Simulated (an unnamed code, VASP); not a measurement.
# GaP in two plane-wave programs, part 2 of 2

Aim: how closely do two programs agree when they are given the same cell, functional and k mesh? The cell is taken from a series of runs on this material, whose earlier steps may have relaxed, scaled, displaced or heated it; both programs get it as it stands.

VASP 6.6.1 and the unnamed code.

So far: The starting structure; VASP: dielectric response, r2SCAN.

## (3) the unnamed code: dielectric response, r2SCAN

Level of this step: the unnamed code beside VASP: Kohn-Sham DFT, plane waves, r2SCAN (unnamed code).

The unnamed code runs on its default PAW (the set named soft_2) files.

The same cell, functional and mesh now go to the unnamed code, which takes its cutoff from its data sets.

Input file input.yaml:

```yaml
crystal:
  lattice:
    - [0.0, 2.72525, 2.72525]
    - [2.72525, 0.0, 2.72525]
    - [2.72525, 2.72525, 0.0]
  atoms:
    - { symbol: Ga, position: [0.0, 0.0, 0.0] }
    - { symbol: P, position: [0.75, 0.75, 0.75] }
kpoints:
  mp_grid: { grid: [7, 7, 7] }
scf:
  occupations: { method: fixed }
hamiltonian:
  xc: r2scan
  pseudopotentials: { kind: paw }
dielectric: {}
```

The run is started by

```console
$ dft run input.yaml --threads 4 --pin off --max-ram 8192MiB --backend cpu --events-out ev --progress --plain --runs-dir out
```

Numbers of over 12 decimals in the logs are rounded to 6 here.

The log of the run:

```text
Engine: dft, aarch64-unknown-linux-gnu
Pseudopotentials: kind: paw
Pseudopotential: Ga, paw, valence charge 13, recommended cutoff 500 eV (meta_gga), Ga.paw
Pseudopotential: P, paw, valence charge 5, recommended cutoff 500 eV (meta_gga), P.paw
Functional definition: r2SCAN
  parameter k0 = 0.174
  parameter k1 = 0.065
  parameter a1 = 4.9479
  exchange = r2scan_x(k0 = k0, k1 = k1, a1 = a1)
  correlation = r2scan_c
Crystal: 2 atoms, lattice volume = 40.481 Å³
Basis set: ecut = 500 eV, 965 PW (Γ), exchange–correlation on 120×120×120 points (64 copies of the dense FFT grid, shifted against one another)
Bands: 13, of which v1, the nominal top of the filled ones, is band 9 counted from 1 (8 counted from 0)
Symmetry: 24 space group operations
k-points: 64 of 343 (irreducible under 4 space group operations, time reversal used)
Non-local potential: Ga, projectors of the file, l = 0: 2, l = 1: 2, l = 2: 3, l = 3: 1
Non-local potential: P, projectors of the file, l = 0: 2, l = 1: 2, l = 2: 2
PAW form: soft (Blöchl's): semilocal exchange-correlation on the pseudo side does not see the compensation charge
PAW frozen core: Ga, regenerated for the run's functional (the file was generated under x = pbe(κ = 0.804, μ = 0.219515), c = pbe(β = 0.066725))
PAW frozen core: P, regenerated for the run's functional (the file was generated under x = pbe(κ = 0.804, μ = 0.219515), c = pbe(β = 0.066725))
PAW one-centre angular grid: Ga, 590 points (default); XC on 160 Gauss nodes
PAW one-centre angular grid: P, 302 points (default); XC on 160 Gauss nodes
Initial density: superposition of atomic densities (neutral atoms: chi_scale 0, normalization atom), corrected by the library's trained network
Initial wavefunctions: pseudopotential atomic-orbital guess
Functional: x = r2scan, c = r2scan; τ floored in thin density (d = 2e-4 eV/Å³)
SCF iter   1: F=—  HF=-4550.470322 eV  |F-HF|=—  |Δ(HF+E_count)|=         —  Δρ=8.76e-3  dr2=1.81e-2  dr2_τ=7.40e-3  ethr=1.77e-3  ⟨swp⟩=4.9  Hψ=4442  notcnv=0  defer=118
preconditioner: auto → none  [insulator: Δε(μ)=1.779 eV  Ē_g=16.396 eV  n_scr=14 (ndim 8)  ℏωp=24.8 eV  f_vac=0.013  ε∞_Penn≈3.3]
SCF iter   2: F=—  HF=-4550.480996 eV  |F-HF|=—  |Δ(HF+E_count)|=   1.07e-2  Δρ=2.32e-3  dr2=3.05e-3  dr2_τ=9.53e-5  ethr=1.01e-4  ⟨swp⟩=3.0  Hψ=2142  notcnv=0  defer=120
SCF iter   3: F=—  HF=-4550.479499 eV  |F-HF|=—  |Δ(HF+E_count)|=   1.50e-3  Δρ=1.73e-3  dr2=5.19e-4  dr2_τ=7.44e-6  ethr=1.70e-5  ⟨swp⟩=2.2  Hψ=1559  notcnv=0  defer=120
SCF iter   4: F=—  HF=-4550.479732 eV  |F-HF|=—  |Δ(HF+E_count)|=   2.33e-4  Δρ=2.42e-4  dr2=4.06e-5  dr2_τ=4.61e-7  ethr=2.88e-6  ⟨swp⟩=3.0  Hψ=1535  notcnv=0  defer=120
SCF iter   5: F=—  HF=-4550.479720 eV  |F-HF|=—  |Δ(HF+E_count)|=   1.17e-5  Δρ=8.29e-5  dr2=2.42e-6  dr2_τ=2.89e-8  ethr=2.25e-7  ⟨swp⟩=2.0  Hψ=1031  notcnv=0  defer=69
SCF iter   6: F=—  HF=-4550.479721 eV  |F-HF|=—  |Δ(HF+E_count)|=   1.21e-6  Δρ=9.95e-6  dr2=4.20e-8  dr2_τ=3.60e-9  ethr=1.35e-8  ⟨swp⟩=2.0  Hψ=1408  notcnv=0  defer=58
SCF iter   7: F=—  HF=-4550.479722 eV  |F-HF|=—  |Δ(HF+E_count)|=   6.45e-7  Δρ=2.55e-6  dr2=2.24e-9  dr2_τ=4.73e-11  ethr=2.33e-10  ⟨swp⟩=2.0  Hψ=1408  notcnv=0  defer=42
SCF iter   8: F=-4550.479722 eV  HF=-4550.479722 eV  |F-HF|=1.82e-12  |Δ(HF+E_count)|=  1.09e-10  Δρ=2.70e-7  dr2=2.19e-11  dr2_τ=2.21e-13  ethr=1.00e-12  ⟨swp⟩=4.5  Hψ=4296  notcnv=0
SCF 1 converged in 8 iterations: F = -4550.479722 eV  dr2 = 2.19e-11
  greatest PAW one-centre occupation: 0.993 electrons in one spin orbital (limit 2), on the Ga atom at site 0 (counted from 0), in its partial waves of l = 2
NSCF: frozen V_eff on 6 k-points
DFPT response loops at Γ: preconditioner auto → none (the input reference at scf.mixing.eps_inf says where Resta's filter doesn't serve); β = 0.50; Broyden in place of MSR1
── the response to a field inside a basis, on 8×8×8 k-points: an SCF that follows is theirs, and a resumed run solves both again ──
Bands: 10, of which v1, the nominal top of the filled ones, is band 9 counted from 1 (8 counted from 0)
k-points: 60 of 512 (irreducible under 6 space group operations, time reversal used)
Initial density: handed on by an earlier stage of this run
Initial wavefunctions: pseudopotential atomic-orbital guess (no wavefunctions were taken with the density)
Eigensolver: Dense (60 Hₖ)
SCF iter   1: F=—  HF=-4550.482299 eV  |F-HF|=—  |Δ(HF+E_count)|=         —  Δρ=1.64e-4  dr2=1.41e-5  dr2_τ=3.85e-7  ethr=1.00e-1
preconditioner: auto → none  [insulator: Δε(μ)=2.055 eV  Ē_g=13.838 eV  n_scr=14 (ndim 8)  ℏωp=24.8 eV  f_vac=0.008  ε∞_Penn≈4.2]
SCF iter   2: F=—  HF=-4550.482296 eV  |F-HF|=—  |Δ(HF+E_count)|=   2.08e-6  Δρ=7.23e-5  dr2=1.19e-6  dr2_τ=1.42e-7  ethr=7.81e-8
SCF iter   3: F=—  HF=-4550.482297 eV  |F-HF|=—  |Δ(HF+E_count)|=   3.26e-7  Δρ=2.52e-5  dr2=1.75e-7  dr2_τ=1.22e-8  ethr=6.62e-9
SCF iter   4: F=-4550.482297 eV  HF=-4550.482297 eV  |F-HF|=9.87e-10  |Δ(HF+E_count)|=   6.75e-8  Δρ=9.26e-6  dr2=1.42e-8  dr2_τ=8.93e-10  ethr=9.71e-10
SCF 1 converged in 4 iterations: F = -4550.482297 eV  dr2 = 1.42e-8
DFPT response loops at Γ: mixed as the last ones told, above
SCF converged after 8 iterations
Free energy (F): -4550.479722 eV
Harris-Foulkes:  -4550.479722 eV  (|F-HF|=1.82e-12)
Internal energy: -4550.479722 eV  (E = F + TS)
E sigma→0 (E₀):  -4550.479722 eV
Fermi energy:    6.901215 eV
--- Per-component energies (eV) ---
  E_band       = -67.617939
  E_kinetic    = 185.496034
  E_local      = -2202.721630  (includes V_loc(G=0)·N_el)
  E_nonlocal   = 460.461794
  E_hartree    = 1020.504935
  E_xc         = -120.991097
  E_vxc        = -124.834427  (∫ρ·V_xc dr)
  E_paw        = -2579.840861  (= ΣΔE_a)
  E_vpaw       = -433.043790  (= ΣTr[D̂ρ^β])
  E_aug_tail   = -0.000042  (compensation charges beyond the density's cutoff)
  E_vtau       = 6.014356  (kinetic-family band-sum trace: ∫τ·v_τ [+ j·A + Jᵃ·Aᵃ] dr)
  E_ewald      = -1312.644944
  E_core_change = -0.743912  (= ΣΔE_core)
  E_smearing   = -0.000000  (= −TS)
  E_closure    = -0.000000  (closes the sum)
  Σ components = -4550.479722   (vs F -4550.479722, Δ=0.00e0)
--- Band table (eV; the first three rows and the last of 64) ---
  k-point 0: bands = [... 5 lower, -6.1247, 6.9012, 6.9012, 6.9012, 9.2663, 11.0734, 11.0734, 11.0734]
  k-point 1: bands = [... 5 lower, -5.8469, 4.9413, 6.6008, 6.6008, 9.7798, 11.5291, 11.5291, 12.0108]
  k-point 2: bands = [... 5 lower, -5.0812, 2.3084, 6.0900, 6.0900, 9.3218, 12.0285, 12.0285, 14.3868]
  k-point 63: bands = [... 5 lower, -3.7248, 0.8272, 2.9824, 5.3000, 10.1385, 13.3904, 13.7574, 14.2832]
--- Dielectric response (ions clamped): 3 representative field directions + reference, inside a basis on a mesh of 512 k-points (Σ response iterations 15) ---
  ε∞ (high-frequency dielectric tensor):
        9.360506    -0.000000     0.000000
       -0.000000     9.360506     0.000000
        0.000000     0.000000     9.360506
  Born effective charges Z* (e; rows j = field, columns β = displacement):
    site 0:
         2.14748    0.00000    0.00000
        -0.00000    2.14748    0.00000
         0.00000    0.00000    2.14748
    site 1:
        -2.14748   -0.00000   -0.00000
         0.00000   -2.14748   -0.00000
        -0.00000   -0.00000   -2.14748
  Z* charge neutrality: 1.203e-3 e pre-enforcement
  solved inside a basis spanned on kpoints, on 8×8×8 k-points, its susceptibility summed on 12×12×12: ε∞ is read to err by 2.8e-2, Z* by 1.4e-2 e (field_mesh: kpoints solves on kpoints); Z* is corrected for what the basis lacks
```

Elapsed: 20 s, on 4 threads of Arm Neoverse V2, shared host; peak memory 0.76 GiB.

## (4) Side by side

Known differences besides the potentials themselves: VASP keeps PBE cores, the unnamed code makes them for the functional; fixed occupations in the unnamed code, narrow Gaussian smearing in VASP; VASP's response is taken on the typed mesh, the unnamed code refines its own for the field response alone; the cutoff is 500 eV in the unnamed code and 440 eV in VASP; VASP takes ε∞ from a finite field, the unnamed code from linear response. Total energies have different zeros and are not compared.

Compared:

| quantity | unnamed code | VASP | difference |
| --- | --- | --- | --- |
| ε∞ xx | 9.36 | 9.13 | +2.50 % |
| ε∞ yy | 9.36 | 9.13 | +2.50 % |
| ε∞ zz | 9.36 | 9.13 | +2.50 % |

## (5) Results

```json
{
  "difference in ε∞ xx (dielectric response, r2SCAN)": "2.5 %"
}
```

The difference in ε∞ xx is 2.5 % (dielectric response, r2SCAN), within the 5 % picked in this series as the mark of a large difference. How closely two codes agree says nothing of how well the functional describes the real material.

## Rerun: the field's strength, and how tightly its response was converged

The run discussed here is from an earlier part, so its input isn't shown above.

The log of VASP's dielectric run of GaP at r2SCAN has this warning:

```text
 -----------------------------------------------------------------------------
|                                                                             |
|           W    W    AA    RRRRR   N    N  II  N    N   GGGG   !!!           |
|           W    W   A  A   R    R  NN   N  II  NN   N  G    G  !!!           |
|           W    W  A    A  R    R  N N  N  II  N N  N  G       !!!           |
|           W WW W  AAAAAA  RRRRR   N  N N  II  N  N N  G  GGG   !            |
|           WW  WW  A    A  R   R   N   NN  II  N   NN  G    G                |
|           W    W  A    A  R    R  N    N  II  N    N   GGGG   !!!           |
|                                                                             |
|     One or more components of EFIELD_PEAD are too large for comfort. In     |
|     all probability, you are too near to the onset of Zener tunneling.      |
|                                                                             |
|          e |E dot A_1| =  0.00000 > 1/10, E_g/N_1 =  0.02642                |
|          e |E dot A_2| =  0.02725 > 1/10, E_g/N_2 =  0.02642                |
|          e |E dot A_3| =  0.02725 > 1/10, E_g/N_3 =  0.02642                |
|                                                                             |
|     Possible SOLUTIONS:                                                     |
|      ) Choose a smaller electric field.                                     |
|      ) Use a less dense grid of k-points.                                   |
|                                                                             |
 -----------------------------------------------------------------------------
```

A finite field only has a stable state while its potential drop over the cells that the k mesh samples stays well below the gap. This field is past VASP's margin for that.

The rerun applies a weaker field. A weak field changes the energy so little that EDIFF has to be far tighter too. Changes to INCAR:

```diff
-EDIFF = 1E-08
+EDIFF = 1E-11
-NELM = 120
+NELM = 500
+EFIELD_PEAD = 0.002 0.002 0.002
```

VASP rounds the bands to 16 for these ranks. The runs of the test:

| run | field (eV/Å) | ε∞ xx |
| --- | --- | --- |
| first run | 0.01 | 9.132 |
| tighter thresholds | 0.01 | 9.124 |
| test | 0.004 | 9.124 |
| rerun | 0.002 | 9.123 |

The last step of the series changes these results by at most 0.001 in ε∞, which is about how well the rerun is converged in this setting. The warning on the field is gone from the rerun's log. The first run was on 2 MPI ranks of Intel Xeon 6975P-C (Granite Rapids), shared host. The new runs used another build of VASP 6.6.1, on 4 MPI ranks of AMD EPYC (Zen 3) in a virtual machine, shared host.

ε∞ xx goes from 9.132 to 9.123 (-0.1 %). The second row already has most of that change, so it comes mainly from how the first run was converged. The other numbers above are still those of the first settings.

Beside the unnamed code, whose run is unchanged (differences are the unnamed code less VASP):

| quantity | unnamed code | VASP, first | VASP, rerun | difference, first | difference, rerun |
| --- | --- | --- | --- | --- | --- |
| ε∞ xx | 9.361 | 9.132 | 9.123 | +0.228 | +0.237 |

[Lines on the potential files, build, host, timing and source positions are cut from VASP's logs without a mark.]

[Logs are printed without paths, hosts, clocks, repeated set-up lines and the standing remarks that a program may print on its own settings, such as how far it seeks lower states.]

[Hosts, paths, dates, database ids (printed as entryN), source tags and the programs' standing remarks are cut or masked in the printed files.]
